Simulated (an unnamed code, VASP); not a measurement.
## Ta2NF2: VASP beside the unnamed code

One calculation is typed for both programs; each brings its own data sets. How far apart do they land? The structure shown is the start of the unnamed-code relaxation below; VASP solves that cell, so the two are compared at the walk's first step.

Program: the unnamed code. Level of theory: plane waves, with VASP 6.6.1 beside it; single point at PBE. Results are calculated unless marked as measured.

## 1. Starting point

The cell holds 5 atoms: 1 N, 2 Ta and 2 F. Its edges and angles: a = 3.100 Å, b = 3.100 Å, c = 33.200 Å, α = 90.0°, β = 90.0°, γ = 120.0°. Vacuum lies along c. The height across the vacuum is the one that the program set for its solve, not the one typed.

## 2. The unnamed code: relaxation, PBE

The unnamed code runs on its default PAW (the set named soft_2) files.

The two programs are compared at the cell with which this relaxation starts, whose forces are those of its first step.

File input.yaml:

```yaml
crystal:
  lattice:
    - [3.1, 0.0, 0.0]
    - [-1.55, 2.68468, 0.0]
    - [0.0, 0.0, 20.0]
  atoms:
    - { symbol: "N", position: [0.0, 0.0, 0.5] }
    - { symbol: Ta, position: [0.333333, 0.666667, 0.56] }
    - { symbol: Ta, position: [0.666667, 0.333333, 0.44] }
    - { symbol: F, position: [0.666667, 0.333333, 0.6175] }
    - { symbol: F, position: [0.333333, 0.666667, 0.3825] }
  periodic: [true, true, false]
kpoints:
  mp_grid: { grid: [9, 9, 1] }
hamiltonian:
  xc: pbe
scf:
  occupations: { method: gaussian, width: 0.1 }
output:
  forces: true
  stress: true
  eigenvalues: true
relax:
  adjacent_minimum: "off"
  f_tol: 0.05
  max_steps: 80
  cell: { stress_2d_tol: 0.02 }
```

Started as:

```
dft run input.yaml --threads 8 --pin off --max-ram 14336MiB --backend cpu --events-out ev --progress --plain --runs-dir out
```

Some long numbers in the logs are rounded to 6 decimals here.

Log:

```text
Warning: crystal.periodic: the lattice vector that does not repeat stood 0.000° off the slab's normal, 20.000 Å along it as the deck builds it. The run solves the slab on a vector along the normal, 33.200 Å long, with every atom where it was (on the deck's vector they left 15.30 Å outside them, and the widest stretch free of ions among them is 1.20 Å). A fractional position that the run reports is one of the run's ce [...]
[...]
iter 1 solved again at ethr=5.19e-8 eV; its pass at ethr=3.10e-3 eV (dr2=2.33e-5 eV) is discarded
SCF iter   1: F=—  HF=-21867.243646 eV  |F-HF|=—  |Δ(HF+E_count)|=         —  Δρ=1.01e-4  dr2=1.71e-6  ethr=5.19e-8  ⟨swp⟩=8.1  Hψ=4338  notcnv=0
SCF iter   2: F=—  HF=-21867.244939 eV  |F-HF|=—  |Δ(HF+E_count)|=   1.29e-3  Δρ=2.70e-5  dr2=1.20e-6  ethr=3.79e-9  ⟨swp⟩=4.5  Hψ=839  notcnv=0
SCF iter   3: F=—  HF=-21867.244922 eV  |F-HF|=—  |Δ(HF+E_count)|=   1.67e-5  Δρ=9.14e-6  dr2=1.21e-7  ethr=2.67e-9  ⟨swp⟩=2.6  Hψ=555  notcnv=0
SCF iter   4: F=—  HF=-21867.244937 eV  |F-HF|=—  |Δ(HF+E_count)|=   1.46e-5  Δρ=1.32e-6  dr2=1.93e-9  ethr=2.69e-10  ⟨swp⟩=3.5  Hψ=708  notcnv=0
SCF iter   5: F=—  HF=-21867.244939 eV  |F-HF|=—  |Δ(HF+E_count)|=   1.73e-6  Δρ=3.00e-7  dr2=1.44e-10  ethr=4.30e-12  ⟨swp⟩=4.4  Hψ=873  notcnv=0
SCF iter   6: F=-21867.244939 eV  HF=-21867.244939 eV  |F-HF|=9.49e-9  |Δ(HF+E_count)|=   1.59e-7  Δρ=3.58e-8  dr2=1.89e-12  ethr=1.00e-12  ⟨swp⟩=15.2  Hψ=3074  notcnv=0
SCF 11 converged in 6 iterations: F = -21867.244939 eV  dr2 = 1.89e-12
relax step  11: F+E_penalty+E_count = -21867.24493884 eV  Δ(F+E_penalty+E_count) = -2.675e-3 eV  max|allowed force component| = 2.967e-3 eV/Å  Δτ_max = 0.0000 Å  P = +0.029 N/m  Ω = 315.037 Å³  fix = [c, alpha, beta]  reactions: c +0.000 N/m  stress off target by 2.87e-2 N/m on what of the cell is left free  SCF on the basis re-selected at this cell (its energy is not comparable with the rows above)  (6 SCF iters)
[...]
relax step  12: F+E_penalty+E_count = -21867.24487455 eV  Δ(F+E_penalty+E_count) = +6.429e-5 eV  max|allowed force component| = 2.396e-4 eV/Å  Δτ_max = 0.0005 Å  P = +0.002 N/m  Ω = 315.134 Å³  energy of the carried Pulay correction = -6.790e-5 eV  fix = [c, alpha, beta]  reactions: c +0.000 N/m  (5 SCF iters, dr2 threshold 9.53e-10 eV, accepted)
[...]
relax step  13: F+E_penalty+E_count = -21867.24493885 eV  Δ(F+E_penalty+E_count) = -6.430e-5 eV  max|allowed force component| = 2.487e-4 eV/Å  Δτ_max = 0.0000 Å  P = +0.002 N/m  Ω = 315.134 Å³  fix = [c, alpha, beta]  reactions: c +0.000 N/m  stress off target by 2.35e-3 N/m on what of the cell is left free  SCF on the basis re-selected at this cell (its energy is not comparable with the rows above)  (5 SCF iters)
basis re-selected at this cell: Δ(F+E_penalty+E_count) = -6.430e-5 eV, ΔP = +0.000 N/m vs the last step (what re-selecting the basis moved, of the pressure what is left beyond the Pulay correction that the steps carried, after the strain that the cell walked since its last selection, with what the two solves' SCF thresholds leave and, on support functions, any second-order correction that the steps lacked; it is no m [...]
SCF converged after 5 iterations
Free energy (F): -21867.244939 eV
Harris-Foulkes:  -21867.244939 eV  (|F-HF|=5.09e-11)
Internal energy: -21867.233704 eV  (E = F + TS)
E sigma→0 (E₀):  -21867.239321 eV
Entropy (-TS):   -0.011235 eV (-2.247 meV/atom)
Fermi energy:    -3.684930 eV
--- Per-component energies (eV) ---
  E_band       = -1159.476649
  E_kinetic    = 1281.670180
  E_local      = -128078.472501  (includes V_loc(G=0)·N_el)
  E_nonlocal   = 222.706717
  E_hartree    = 63241.293398
  E_xc         = -657.275374
  E_vxc        = -689.985372  (∫ρ·V_xc dr)
  E_paw        = -17322.182660  (= ΣΔE_a)
  E_vpaw       = -377.987012  (= ΣTr[D̂ρ^β])
  E_aug_tail   = 0.004560  (compensation charges beyond the density's cutoff)
  E_ewald      = 59445.021976
  E_smearing   = -0.011235  (= −TS)
  E_closure    = 0.000000  (closes the sum)
  Σ components = -21867.244939   (vs F -21867.244939, Δ=0.00e0)
--- Forces (eV/Å), atoms counted from 1 ---
  atom   1  N      0.00000000     0.00000000     0.00000000
  atom   2  Ta     0.00000000     0.00000000    -0.00024872
  atom   3  Ta    -0.00000000    -0.00000000     0.00024872
  atom   4  F     -0.00000000    -0.00000000     0.00008291
  atom   5  F      0.00000000     0.00000000    -0.00008291
  max |Σ_I F_I| component: 4.63e-18 eV/Å
--- 2D stress c σ (N/m, compression-positive) ---
        0.002347       0.000000       0.000000
        0.000000       0.002347       0.000000
        0.000000       0.000000       0.000000
  P = ½ c Tr σ = 0.0023 N/m
--- Band table (eV; the first three rows and the last of 12) ---
  k-point 0: bands = ["-73.0327", "-72.9037", "-40.0632", "-39.5725", "-39.5725", "-39.3254", "-39.3254", "-39.2062", "-29.7320", "-29.6768", "-21.3708", "-13.2570", "-12.2884", "-12.2884", "-11.3627", "-11.2038", "-11.2038", "-10.1579", "-10.1579", "-9.9731", "-6.0906", "-6.0906", "-4.3415", "-3.7752", "-2.3700", "-1.9810", "-1.9810", "-1.3820"]
  k-point 1: bands = ["-73.0273", "-72.9052", "-40.0546", "-39.6515", "-39.5971", "-39.3529", "-39.3205", "-39.1843", "-29.7104", "-29.6669", "-21.3123", "-13.0562", "-12.4028", "-12.1750", "-11.3868", "-11.2287", "-11.2127", "-10.3966", "-10.2520", "-9.9327", "-6.3399", "-5.8540", "-4.0574", "-3.2623", "-2.7080", "-2.5629", "-1.9967", "-1.2746"]
  k-point 2: bands = ["-73.0127", "-72.9100", "-40.0465", "-39.8151", "-39.6536", "-39.4045", "-39.3138", "-39.1652", "-29.6622", "-29.6428", "-21.1627", "-12.7654", "-12.3016", "-11.9112", "-11.6984", "-11.4814", "-11.2512", "-10.4365", "-10.4153", "-9.9533", "-6.7692", "-5.2203", "-4.0618", "-2.9279", "-2.4949", "-2.0424", "-1.8768", "-0.7705"]
  k-point 11: bands = ["-72.9494", "-72.9494", "-40.0159", "-39.9938", "-39.9938", "-39.4385", "-39.2582", "-39.2582", "-29.5791", "-29.5791", "-20.7905", "-12.1332", "-12.1332", "-11.9761", "-11.9470", "-11.3393", "-11.3393", "-10.6841", "-10.6841", "-10.0907", "-5.2803", "-5.2803", "-5.1997", "-1.6153", "-1.6153", "-1.2416", "-0.5141", "-0.5141"]
--- Relaxed structure (10 steps of the walk, 10 accepted, 3 SCFs on fresh bases) ---
  F+E_penalty+E_count = -21867.24493885 eV   max|allowed force component| = 2.487e-4 eV/Å   (the final SCF, on the basis selected at the relaxed cell)
  cell:  # Å, volume = 315.1342 Å³
    - [3.310651, 0.0, 0]
    - [-1.655325, 2.867108, 0]
    - [0, 0, 33.2]
  atoms:
    - { symbol: N, position: [0, 0, 0.301205] }
    - { symbol: Ta, position: [0.333333, 0.666667, 0.330901] }
    - { symbol: Ta, position: [0.666667, 0.333333, 0.271509] }
    - { symbol: F, position: [0.666667, 0.333333, 0.370859] }
    - { symbol: F, position: [0.333333, 0.666667, 0.231551] }
```

It took 18 s on 8 threads of Arm Neoverse V2, shared host; peak memory 0.82 GiB.

Reading the cycles: dr2 is the Hartree energy of the density residual (eV), the measure of convergence; HF is the Harris–Foulkes estimate of the energy, which meets the free energy F at convergence.

## 3. VASP: single point, PBE, start cell, pair 1

The same cell, functional, mesh and smearing now go to VASP, with its own data sets.

Lines of VASP's logs that name or quote its potential files are left out.

File INCAR:

```
SYSTEM = Ta2NF2
PREC = Accurate
ENCUT = 520
EDIFF = 1E-06
NELM = 120
ISMEAR = 0
SIGMA = 0.1
LREAL = .FALSE.
ALGO = Normal
GGA = PE
NBANDS = 26
LASPH = .TRUE.
LORBIT = 11
LWAVE = .FALSE.
LCHARG = .FALSE.
ISIF = 2
LDIPOL = .TRUE.
IDIPOL = 3
DIPOL = 0.5 0.5 0.301
LVHAR = .TRUE.
GGA_COMPAT = .FALSE.
NELMDL = -8
KPAR = 2
```

File POSCAR:

```
Ta2NF2
1.0
    3.1000010000      0.0000000000      0.0000000000
   -1.5500000000      2.6846790000      0.0000000000
    0.0000000000      0.0000000000     33.2000000000
N Ta F
1 2 2
Direct
    0.0000000000      0.0000000000      0.3012048193
    0.3333332258      0.6666666667      0.3373493976
    0.6666664516      0.3333333333      0.2650602410
    0.6666664516      0.3333333333      0.3719879518
    0.3333332258      0.6666666667      0.2304216867
```

File KPOINTS:

```
Automatic mesh
0
Gamma
9 9 1
0 0 0
```

PAW data sets: N, Ta_pv and F (PBE family, release 64).

Started as:

```
mpirun -np 2 vasp_std
```

Log:

```text
[banner, memory and clock lines left out]
running    2 mpi-ranks, on    1 nodes
 distrk:  each k-point on    1 cores,    2 groups
 distr:  one band on    1 cores,    1 groups

 POSCAR found type information on POSCAR N TaF
 POSCAR found :  3 types and       5 ions
 LDA part: xc-table for (Slater+PW92), standard interpolation
 POSCAR, INCAR and KPOINTS ok, starting setup
 FFT: planning ... GRIDC
 FFT: planning ... GRID_SOFT
 FFT: planning ... GRID
 WAVECAR not read
 entering main loop
       N       E                     dE             d eps       ncg     rms          rms(c)
DAV:   1     0.402208055379E+03    0.40221E+03   -0.20612E+04   760   0.125E+03
DAV:   2    -0.101308830522E+01   -0.40322E+03   -0.39672E+03   802   0.332E+02
DAV:   3    -0.460623205751E+02   -0.45049E+02   -0.44688E+02   792   0.112E+02
DAV:   4    -0.471690227996E+02   -0.11067E+01   -0.10869E+01   840   0.183E+01
DAV:   5    -0.471982077892E+02   -0.29185E-01   -0.26299E-01   808   0.243E+00
DAV:   6    -0.471996980460E+02   -0.14903E-02   -0.14607E-02   848   0.421E-01
DAV:   7    -0.471997641734E+02   -0.66127E-04   -0.66018E-04   816   0.780E-02
DAV:   8    -0.471997679920E+02   -0.38185E-05   -0.38117E-05   776   0.153E-02    0.331E+01
DAV:   9    -0.417546664923E+02    0.54451E+01   -0.38008E+01   814   0.374E+01    0.150E+01
DAV:  10    -0.416222346506E+02    0.13243E+00   -0.22119E+00   744   0.869E+00    0.707E+00
DAV:  11    -0.415743262148E+02    0.47908E-01   -0.23463E-01   808   0.305E+00    0.740E-01
DAV:  12    -0.415664299421E+02    0.78963E-02   -0.79667E-02   766   0.121E+00    0.273E-01
DAV:  13    -0.415651420752E+02    0.12879E-02   -0.11887E-02   824   0.584E-01    0.137E-01
DAV:  14    -0.415640706562E+02    0.10714E-02   -0.26568E-03   854   0.256E-01    0.491E-02
[...]
DAV:  18    -0.415650197167E+02   -0.13163E-03   -0.32194E-05   832   0.221E-02    0.599E-03
DAV:  19    -0.415651285725E+02   -0.10886E-03   -0.83249E-06   666   0.127E-02    0.346E-03
DAV:  20    -0.415651987442E+02   -0.70172E-04   -0.85686E-06   550   0.543E-03    0.157E-03
DAV:  21    -0.415652420903E+02   -0.43346E-04   -0.84037E-06   546   0.604E-03    0.105E-03
DAV:  22    -0.415652493340E+02   -0.72437E-05   -0.72517E-07   516   0.264E-03    0.545E-04
DAV:  23    -0.415652544219E+02   -0.50879E-05   -0.30995E-07   476   0.180E-03    0.328E-04
DAV:  24    -0.415652561989E+02   -0.17770E-05   -0.10041E-07   440   0.103E-03    0.116E-04
DAV:  25    -0.415652569576E+02   -0.75862E-06   -0.29960E-08   376   0.503E-04
   1 F= -.41565257E+02 E0= -.41554905E+02  d E =-.207038E-01
```

Hardware: 2 MPI ranks of Intel Xeon Platinum 8488C (Sapphire Rapids), shared host.

From OUTCAR (step 3):

```text
ion  position               nearest neighbor table
   1  0.000  0.000  0.301-   2 2.15   3 2.15   2 2.15   3 2.15   3 2.15   2 2.15
   2  0.333  0.667  0.337-   4 2.13   4 2.13   4 2.13   1 2.15   1 2.15   1 2.15   3 2.99   3 2.99
                             3 2.99
   3  0.667  0.333  0.265-   5 2.13   5 2.13   5 2.13   1 2.15   1 2.15   1 2.15   2 2.99   2 2.99
                             2 2.99
   4  0.667  0.333  0.372-   2 2.13   2 2.13   2 2.13
   5  0.333  0.667  0.230-   3 2.13   3 2.13   3 2.13

  LATTYP: Found a hexagonal cell.
 ALAT       =     3.1000010000
 C/A-ratio  =    10.7096739646

 Subroutine GETGRP returns: Found 12 space group operations
 (whereof  6 operations were pure point group operations)

The static configuration has the point symmetry C_3v.
 The point group associated with its full space group is D_3d.

 Found     12 irreducible k-points:

   k-points           NKPTS =     12   k-points in BZ     NKDIM =     12   number of bands    NBANDS=     26

   dimension x,y,z NGX =    24 NGY =   24 NGZ =  250
   dimension x,y,z NGXF=    48 NGYF=   48 NGZF=  500

   ENCUT  =  520.0 eV  38.22 Ry    6.18 a.u.   5.76  5.76 61.73*2*pi/ulx,y,z

   NELECT =      41.0000    total number of electrons

 k-points in reciprocal lattice and weights: Automatic mesh
   0.00000000  0.00000000  0.00000000       0.012
   0.11111111  0.00000000  0.00000000       0.074
   0.22222222 -0.00000000  0.00000000       0.074
   0.33333333  0.00000000  0.00000000       0.074
   0.44444444 -0.00000000  0.00000000       0.074
   0.11111111  0.11111111  0.00000000       0.074
   0.22222222  0.11111111  0.00000000       0.148
   0.33333333  0.11111111  0.00000000       0.148
   0.44444444  0.11111111  0.00000000       0.074
   0.22222222  0.22222222  0.00000000       0.074
   0.33333333  0.22222222  0.00000000       0.148
   0.33333333  0.33333333  0.00000000       0.025

 dipolmoment           0.000000      0.000000     -0.000005 electrons x Angstroem

 average (electrostatic) potential at core
       1 -71.8231       2 -45.0380       3 -45.0379       4 -84.6520       5 -84.6519

 E-fermi :  -0.2214

 k-point     1 :       0.0000    0.0000    0.0000
  band No.  band energies     occupation
    ...
     19      -2.1967      2.00000
     20      -2.1967      2.00000
     21      -1.9307      2.00000
     22      -0.6479      2.00000
     23      -0.3736      1.96855
     24       0.3187      0.00000
     25       0.3187      0.00000
     26       0.9179      0.00000

 k-point     2 :       0.1111    0.0000    0.0000
  band No.  band energies     occupation
    ...
     18      -6.9079      2.00000
     19      -2.6419      2.00000
     20      -1.8712      2.00000
     21      -1.7891      2.00000
     22      -0.3508      1.93264
     23      -0.1170      0.13959
     24       0.3613      0.00000
     25       0.5155      0.00000
     26       0.5241      0.00000

 k-point     3 :       0.2222   -0.0000    0.0000
  band No.  band energies     occupation
    ...
     18      -7.0901      2.00000
     19      -3.5202      2.00000
     20      -1.3056      2.00000
     21      -1.0115      2.00000
     22      -0.2157      0.93583
     23       0.2335      0.00000
     24       0.7199      0.00000
     25       1.0278      0.00000
     26       1.4066      0.00000

  Total        7.1917908      7.1917875      5.8135403      0.0000013      0.0000000      0.0000000
  in kB       41.7018522     41.7018330     33.7100179      0.0000078      0.0000000      0.0000000
  external PRESSURE =      39.0379010 kB  Pullay stress =       0.0000000 kB

  energy-cutoff  :      520.00
  volume of cell :      276.31
      direct lattice vectors                 reciprocal lattice vectors
     3.100001000  0.000000000  0.000000000     0.322580541  0.186241945  0.000000000
    -1.550000000  2.684679000  0.000000000     0.000000000  0.372484010  0.000000000
     0.000000000  0.000000000 33.200000000     0.000000000  0.000000000  0.030120482

 POSITION                                       TOTAL-FORCE (eV/Angst)
 -----------------------------------------------------------------------------------
      0.00000      0.00000     10.00000         0.000000     -0.000000     -0.000000
     -0.00000      1.78979     11.20000         0.000000     -0.000000     -3.744369
      1.55000      0.89489      8.80000        -0.000000     -0.000000      3.744369
      1.55000      0.89489     12.35000         0.000000     -0.000000      3.172938
     -0.00000      1.78979      7.65000        -0.000000      0.000000     -3.172938
 -----------------------------------------------------------------------------------
    total drift:                                0.001969      0.000000     -0.000380

  FREE ENERGIE OF THE ION-ELECTRON SYSTEM (eV)
  ---------------------------------------------------
  free  energy   TOTEN  =       -41.5652569576 eV

  energy  without entropy=      -41.5445531876  energy(sigma->0) =      -41.55490507

 vacuum level on the upper side and lower side of the slab         2.187         2.187

 total charge
# of ion       s       p       d       tot
------------------------------------------
    1        1.231   2.552   0.000   3.783
    2        0.259   6.183   2.541   8.983
    3        0.259   6.183   2.541   8.983
    4        1.746   4.385   0.000   6.131
    5        1.746   4.385   0.000   6.131
--------------------------------------------------
tot          5.241  23.687   5.081  34.010

[... 3 further parts left out ...]
```

This run has no spin polarisation. Its electron count is odd, so without a moment it is a metal by construction.

## 4. Comparison

Known differences besides the potentials themselves: the unnamed code cuts the interaction across the vacuum, VASP repeats the sheet with a dipole correction; the data sets hold 45 valence electrons in the unnamed code (on its default PAW (the set named soft_2) files) and 41 in VASP; the unnamed code takes its cutoff from its data sets, VASP runs at 520 eV. Total energies have different zeros and are not compared.

Forces (eV/Å; atoms numbered as in POSCAR):

```
atom       unnamed x, y, z          VASP x, y, z
  N1   0.000, 0.000, 0.000   0.000, 0.000, 0.000
 Ta2  0.000, 0.000, -3.760  0.000, 0.000, -3.744
 Ta3   0.000, 0.000, 3.760   0.000, 0.000, 3.744
  F4   0.000, 0.000, 3.126   0.000, 0.000, 3.173
  F5  0.000, 0.000, -3.126  0.000, 0.000, -3.173
```

The forces differ by 18 meV/Å r.m.s., which is 1.0 % of the r.m.s. force of 1.792 eV/Å (both taken over all components). With vacuum in the cell, a pressure given here is an average over mostly empty space and none of the material.

## 5. The unnamed code: relaxation, PBE

The two programs are compared at the cell with which this relaxation starts, whose forces are those of its first step.

The structure compared here is the start of the unnamed-code relaxation; VASP solves that cell, so the two are compared at the walk's first step.

File input.yaml:

```yaml
crystal:
  lattice:
    - [3.3106508403, 0.0, 0.0]
    - [-1.6553254202, 2.8671077308, 0.0]
    - [0.0, 0.0, 33.2]
  atoms:
    - { symbol: "N", position: [0.0, 0.0, 0.3012048193] }
    - { symbol: Ta, position: [0.3333333333, 0.6666666667, 0.3309005051] }
    - { symbol: Ta, position: [0.6666666667, 0.3333333333, 0.2715091335] }
    - { symbol: F, position: [0.6666666667, 0.3333333333, 0.3708589788] }
    - { symbol: F, position: [0.3333333333, 0.6666666667, 0.2315506598] }
  periodic: [true, true, false]
kpoints:
  mp_grid: { grid: [12, 12, 1] }
hamiltonian:
  xc: pbe
scf:
  occupations: { method: gaussian, width: 0.1 }
output:
  forces: true
  stress: true
  eigenvalues: true
  write_density: true
  write_potential: true
  elf: true
  volumetric_format: npy
relax:
  adjacent_minimum: "off"
  f_tol: 0.005
  max_steps: 80
  cell: { stress_2d_tol: 0.02 }
```

Started as:

```
dft run input.yaml --threads 8 --pin off --max-ram 14336MiB --backend cpu --events-out ev --progress --plain --runs-dir out
```

Log:

```text
[...]
Crystal: 5 atoms, lattice volume = 315.134 Å³
Basis set: ecut = 420 eV, 6291 PW (Γ), exchange–correlation on 48×48×450 points (8 copies of the dense FFT grid, shifted against one another)
Bands: 28, of which v1, the nominal top of the filled ones, is band 23 counted from 1 (22 counted from 0)
Symmetry: 12 space group operations
[...]
k-points: 19 of 144
[...]
cell:  # Å, volume = 313.9324 Å³
    - [3.304332, 2.8812407825971496e-11, 0]
    - [-1.652166, 2.861636, 0]
    - [0, 0, 33.2]
  atoms:
    - { symbol: N, position: [0, 0, 0.3012048193] }
    - { symbol: Ta, position: [0.333333, 0.666667, 0.331031] }
    - { symbol: Ta, position: [0.666667, 0.333333, 0.271379] }
    - { symbol: F, position: [0.666667, 0.333333, 0.371135] }
    - { symbol: F, position: [0.333333, 0.666667, 0.231275] }
[key lines of the parts left out:]
SCF converged after 5 iterations
Free energy (F): -21867.247958 eV
Fermi energy:    -3.655773 eV
P = ½ c Tr σ = 0.0005 N/m
```

Wall time 15 s (8 threads of Arm Neoverse V2, shared host); peak memory 0.89 GiB.

(Part 1 of 2 ends here.)

[Lines on the potential files, build, host, timing and source positions are cut from VASP's logs without a mark.]

[Logs are printed without paths, hosts, clocks, repeated set-up lines and the standing remarks that a program may print on its own settings, such as how far it seeks lower states.]

[Hosts, paths, dates, database ids (printed as entryN), source tags and the programs' standing remarks are cut or masked in the printed files.]
